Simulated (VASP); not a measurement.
Here is a VASP 6.6.1 calculation.

File INCAR:

```
SYSTEM = Ga2SnSe
PREC = Normal ; ENCUT = 520
EDIFF = 1E-5 ; ISMEAR = 0
SIGMA = 0.15 ; LREAL = Auto
LASPH = .TRUE. ; NELM = 80
ALGO = Fast ; ISIF = 3
LWAVE = .FALSE. ; LCHARG = .FALSE.
GGA = PE ; IBRION = 2
NSW = 110 ; EDIFFG = -0.03
ISYM = 0 ; KPAR = 4
```

File KPOINTS:

```
regular mesh
0
G
  4 4 4
  0 0 0
```

The input POSCAR:

```
Ga2SnSe
1.0
   -3.0466131900      3.0887830800      6.3885486700
    2.9849777500     -3.0007436400      6.3144659600
    3.0960238000      3.0501542600     -6.3449728900
Ga Sn Se
4 2 2
Direct
    0.1267307400      0.1246757500      0.5134008400
    0.6117519100      0.6323359700      0.4943321100
    0.8734747300      0.3812060800      0.9955831000
    0.3655820300      0.8688990000      0.9809456000
    0.0219041900      0.9993413200      0.0164696900
    0.7487038600      0.2571798300      0.5002416900
    0.5014721300      0.4909954400      0.9931292000
    0.2547256000      0.7570611400      0.4969397300
```

Potentials or basis: VASP PAW PBE potentials, release 64 (Ga_d, Sn_d, Se).

The run is started by

```sh
$ cat potpaw_PBE.64/Ga_d/POTCAR potpaw_PBE.64/Sn_d/POTCAR potpaw_PBE.64/Se/POTCAR > POTCAR
$ mpirun -np 4 vasp_std > vasp.out
```

Task: Predict the band gap on the k mesh.

Result: 0.16 eV, indirect (least direct gap 0.21 eV).

Task: Predict the relaxed volume.

Result: 28.20 Å³/atom.

Task: What does it give for the space group after relaxing (to 0.05 Å)?

Result: C2 (No. 5).

Task: Predict the relaxed cell.

Result: a = 7.485 Å, b = 7.480 Å, c = 7.481 Å, α = 132.17°, β = 132.15°, γ = 69.98°.

Step by step:
```csv
step,energy change (eV),largest force (eV/Å),pressure (GPa),volume (Å³)
1,0.0000,1.0603,-1.56,237.07
2,-0.1865,0.3288,-0.32,227.28
3,-0.1943,0.2669,0.42,224.03
4,-0.1953,0.2742,0.15,224.85
5,-0.1952,0.2499,0.39,224.61
6,-0.2221,0.1476,0.21,225.28
7,-0.2289,0.1529,0.16,225.72
8,-0.2292,0.1720,0.08,225.80
9,-0.2348,0.0731,0.04,226.42
10,-0.2354,0.0939,0.23,226.69
11,-0.2340,0.0665,-0.40,228.80
12,-0.2356,0.0999,-0.18,227.34
13,-0.2373,0.0707,-0.16,227.36
14,-0.2373,0.0632,-0.19,227.36
15,-0.2373,0.0680,-0.19,227.36
16,-0.2387,0.0413,0.00,226.12
17,-0.2388,0.0392,0.26,225.83
18,-0.2387,0.0663,-0.06,226.06
19,-0.2388,0.0386,0.16,225.94
20,-0.2388,0.0646,-0.04,225.99
21,-0.2393,0.0346,-0.17,225.72
22,-0.2392,0.0628,-0.10,225.46
23,-0.2389,0.0493,0.27,225.01
24,-0.2391,0.0732,0.02,225.35
25,-0.2390,0.0532,0.31,225.23
26,-0.2391,0.0686,0.10,225.32
27,-0.2395,0.0310,0.18,225.26
28,-0.2396,0.0138,0.17,225.23
29,-0.2398,0.0289,0.18,225.17
30,-0.2403,0.0275,-0.05,225.62
```

Caveat: spin-orbit coupling is left out, which moves the levels of the heavy elements. A k mesh can miss the band edges.

Timing: the PBE cell relaxation behind this (8 atoms in its input) took 29 min on 4 MPI ranks of Intel Xeon Platinum 8488C (Sapphire Rapids). The host was shared with other jobs, which can slow a run.

Follow-up:

The output of the VASP run above holds a warning:

```
You have a (more or less) 'small supercell' and for smaller cells
it is recommended to use the reciprocal-space projection scheme!
The real-space optimization is not efficient for small cells and it
is also less accurate ...
Therefore, set LREAL=.FALSE. in the INCAR file.
```

LREAL = Auto evaluates the projectors on a real-space grid. That approximation is meant to save time in large cells, and LREAL = .FALSE. avoids its error.

So the calculation was run again with this line in the INCAR, all else as before:

```
LREAL = .FALSE.
```

The warning no longer appears.

|  | first run | second run |
| --- | --- | --- |
| relaxed volume per atom (Å³) | 28.20 | 28.23 |
| relaxed length of the first cell vector (Å) | 7.485 | 7.480 |
| relaxed length of the second cell vector (Å) | 7.480 | 7.481 |
| relaxed length of the third cell vector (Å) | 7.481 | 7.477 |
| gap on the k mesh (eV) | 0.16 | 0.16 |

Here the values hardly move, which could only be known by checking.

Both runs used VASP 6.6.1, the later one in a build with local bug fixes. The second took 91 min on one core of an Intel Xeon Platinum 8375C, on a shared host.
